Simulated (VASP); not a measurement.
# LiH in VASP: vibrations by perturbation theory with PBE

Aim: the vibrations by perturbation theory of LiH with PBE.

Everything below comes from runs of VASP 6.6.1. Logs are shortened: lines on timing, memory, paths and dates and some standing lists are left out, and cuts for length are marked.

**1. The cell of the first run**

The cell holds a sheet with vacuum, 2 atoms: a = 2.692 Å, b = 2.692 Å, c = 23.800 Å, α = 90.00°, β = 90.00°, γ = 90.00°.

**2. Vibrations by perturbation theory, PBE**

Input file INCAR:

```
ALGO     = Normal         # electronic algorithm
DIPOL    = 0.5 0.5 0.294
EDIFF    = 1E-8           # SCF threshold, eV
ENCUT    = 750            # plane-wave cutoff, eV
GGA      = PE             # functional
GGA_COMPAT= False        
IBRION   = 8              # ionic algorithm
IDIPOL   = 3            
ISIF     = 2              # what is computed and relaxed
ISMEAR   = 0              # smearing method
LASPH    = True           # aspherical terms in the spheres
LCHARG   = False          # write CHGCAR
LDIPOL   = True         
LREAL    = False          # projectors in reciprocal space
LWAVE    = False          # write WAVECAR
NELM     = 120            # most SCF steps
NELMDL   = -8           
NSW      = 1              # ionic steps
PREC     = Accurate       # precision mode
SIGMA    = 0.01           # smearing width, eV
```

Input file KPOINTS:

```
k-points
0
Gamma
  10 10 1
```

Input file POSCAR:

```
LiH
1.0
    2.6920436403      0.0000000000      0.0000000000
    0.0000000000      2.6920436403      0.0000000000
    0.0000000000      0.0000000000     23.8000000000
Li H
1 1
Direct
    0.5000000000      0.5000000000      0.2941176471
    0.0000000000      0.0000000000      0.2941176471
```

Potentials or basis: VASP PAW PBE potentials, release 64 (Li_sv, H).

Run with:

```console
cat potpaw_PBE.64/Li_sv/POTCAR potpaw_PBE.64/H/POTCAR > POTCAR
mpirun -np 1 vasp_std > vasp.out
```

OUTCAR:

```text
EDIFF = 1E-8
   ENCUT = 750
   GGA = PE
   IBRION = 8
   ISIF = 2
   ISMEAR = 0
   LASPH = True
   LREAL = False
   NELM = 120
   NELMDL = -8
   NSW = 1
   PREC = Accurate

 ion  position               nearest neighbor table
   1  0.500  0.500  0.294-
   2  0.000  0.000  0.294-

  LATTYP: Found a simple tetragonal cell.
 ALAT       =     2.6920436403
 C/A-ratio  =     8.8408670809

  Lattice vectors:

 A1 = (   2.6920436403,   0.0000000000,   0.0000000000)
 A2 = (   0.0000000000,   2.6920436403,   0.0000000000)
 A3 = (   0.0000000000,   0.0000000000,  23.8000000000)

Analysis of symmetry for initial positions (statically):
=====================================================================
 Subroutine PRICEL returns:
 Original cell was already a primitive cell.

 Routine SETGRP: Setting up the symmetry group for a
 simple tetragonal supercell.

 Subroutine GETGRP returns: Found 16 space group operations
 (whereof  8 operations were pure point group operations)
 out of a pool of 16 trial point group operations.

The static configuration has the point symmetry C_4v.
 The point group associated with its full space group is D_4h.

Analysis of symmetry for dynamics (positions and initial velocities):
=====================================================================
 Subroutine PRICEL returns:
 Original cell was already a primitive cell.

 Routine SETGRP: Setting up the symmetry group for a
 simple tetragonal supercell.

 Subroutine GETGRP returns: Found 16 space group operations
 (whereof  8 operations were pure point group operations)
 out of a pool of 16 trial point group operations.

The dynamic configuration has the point symmetry C_4v.
 The point group associated with its full space group is D_4h.

 Subroutine INISYM returns: Found 16 space group operations
 (whereof  8 operations are pure point group operations),
 and found     1 'primitive' translations
[... 351 lines left out ...]
  external PRESSURE =      -0.1442693 kB  Pullay stress =       0.0000000 kB

 VOLUME and BASIS-vectors are now :
 -----------------------------------------------------------------------------
  energy-cutoff  :      750.00
  volume of cell :      172.48
      direct lattice vectors                 reciprocal lattice vectors
     2.692043640  0.000000000  0.000000000     0.371465003  0.000000000  0.000000000
     0.000000000  2.692043640  0.000000000     0.000000000  0.371465003  0.000000000
     0.000000000  0.000000000 23.800000000     0.000000000  0.000000000  0.042016807

 POSITION                                       TOTAL-FORCE (eV/Angst)
 -----------------------------------------------------------------------------------
      1.34602      1.34602      7.00000        -0.000000      0.000000     -0.000000
      0.00000      0.00000      7.00000         0.000000     -0.000000      0.000000
 -----------------------------------------------------------------------------------
    total drift:                                0.000000      0.000000     -0.000004

  FREE ENERGIE OF THE ION-ELECTRON SYSTEM (eV)
  ---------------------------------------------------
  free  energy   TOTEN  =        -5.7734312412 eV

  energy  without entropy=       -5.7734312412  energy(sigma->0) =       -5.77343124

[... ionic steps 2 to 3 ...]

--------------------------------------- Ionic step        4  -------------------------------------------

------------------------ aborting loop because EDIFF is reached ----------------------------------------
[... 11 lines left out ...]
[... ionic steps 8 to 8 ...]

--------------------------------------- Ionic step        9  -------------------------------------------

 Free energy of the ion-electron system (eV)
  ---------------------------------------------------
  ---------------------------------------------------
  free energy    TOTEN  =        -0.01819680 eV

  energy without entropy =       -0.01819680

------------------------ aborting loop because EDIFF is reached ----------------------------------------

 INTERNAL STRAIN TENSOR  FOR ION    2  DIRECTION 3   (eV/Angst):
 -----------------------------------------------------------------------------
     0.00423  0.00000  0.00000
     0.00000  0.00423  0.00000
     0.00000 -0.00000  0.00482

 INTERNAL STRAIN TENSOR FOR ION    2 for displacements in x,y,z  (eV/Angst):
          X           Y           Z          XY          YZ          ZX
  --------------------------------------------------------------------------------
  x     0.00000     0.00000     0.00000     0.00000     0.00000     0.00000
  y     0.00000     0.00000     0.00000     0.00000     0.00000     0.00000
  z    -0.00000    -0.00000    -0.00000     0.00000     0.00000     0.00000

 SECOND DERIVATIVES (NOT SYMMETRIZED)
 ------------------------------------
               1X          1Y          1Z          2X          2Y          2Z
  1X    -2.049620    0.000000    0.000000    2.049620    0.000000    0.000000
  1Y     0.000000   -2.049620    0.000000    0.000000    2.049620    0.000000
  1Z     0.000000   -0.000000   -2.704395    0.000000    0.000000    2.704395
  2X     2.075187    0.000000    0.000000   -2.075187    0.000000    0.000000
  2Y     0.000000    2.075187    0.000000    0.000000   -2.075187    0.000000
  2Z     0.000000    0.000000    2.019785    0.000000   -0.000000   -2.019785

 Eigenvectors and eigenvalues of the dynamical matrix
 ----------------------------------------------------

   1 f  =   24.282019 THz   152.568425 2PiTHz  809.960971 cm-1   100.422316 meV
             X         Y         Z           dx          dy          dz
      1.346022  1.346022  7.000000     0.000000   -0.000000   -0.402888
      0.000000  0.000000  7.000000     0.000000    0.000000    0.915249
[... 21 lines left out ...]
   6 f/i=    1.301281 THz     8.176188 2PiTHz   43.406053 cm-1     5.381662 meV
             X         Y         Z           dx          dy          dz
      1.346022  1.346022  7.000000     0.000000   -0.000000   -0.915249
      0.000000  0.000000  7.000000     0.000000    0.000000   -0.402888

--------------------------------------------------------------------------------------------------------

 ELASTIC MODULI CONTR FROM IONIC RELAXATION (kBar)
 Direction    XX          YY          ZZ          XY          YZ          ZX
 --------------------------------------------------------------------------------
 XX          -0.0000     -0.0000     -0.0000      0.0000      0.0000      0.0000
 YY          -0.0000     -0.0000     -0.0000      0.0000      0.0000      0.0000
 ZZ          -0.0000     -0.0000     -0.0000      0.0000      0.0000      0.0000
 XY           0.0000      0.0000      0.0000      0.0000      0.0000      0.0000
 YZ           0.0000      0.0000      0.0000      0.0000      0.0000      0.0000
 ZX           0.0000      0.0000      0.0000      0.0000      0.0000      0.0000
 --------------------------------------------------------------------------------

 vacuum level on the upper side and lower side of the slab         0.370         0.370
```

It took 3.1 min on 1 thread of Intel Xeon 6975P-C (Granite Rapids), shared host; peak memory 0.58 GiB.

Results:

```yaml
Highest_phonon_frequency_at_Γ_LO-TO_splitting_left_out: 810 cm⁻¹
Most_unstable_mode: 43i cm⁻¹
```

Phonon frequencies in cm⁻¹ (negative: imaginary):
```csv
q point,frequencies
"(0.000, 0.000, 0.000)",-43 -2 -2 802 802 810
```

Caveat: some modes are imaginary.

Checking the settings:

A setting needs another look in the VASP run above. The input combines linear response with the dipole correction (LDIPOL). VASP 6.6.1 accepts that, but its response along the slab's normal is then wrong, which can show as a false mode. The response step should run without the correction, or use finite differences.

The run was repeated with DIPOL, IDIPOL and LDIPOL removed from the response step, and nothing else changed.

|  | first run | second run |
| --- | --- | --- |
| lowest mode of the calculated cell (cm⁻¹) | -43 | -2 |
| highest mode of the calculated cell (cm⁻¹) | 810 | 808 |

A negative frequency stands for an imaginary one. With the change the lowest mode rises by 41 cm⁻¹. As far as this setting goes, the second run's values are the better ones. The other settings and the input cell are as before, and weren't tested.

Both runs used VASP 6.6.1, the later one in a build with local bug fixes that don't change this comparison. The second took 7.4 min on one core of an Intel Xeon Platinum 8375C, on a shared host.
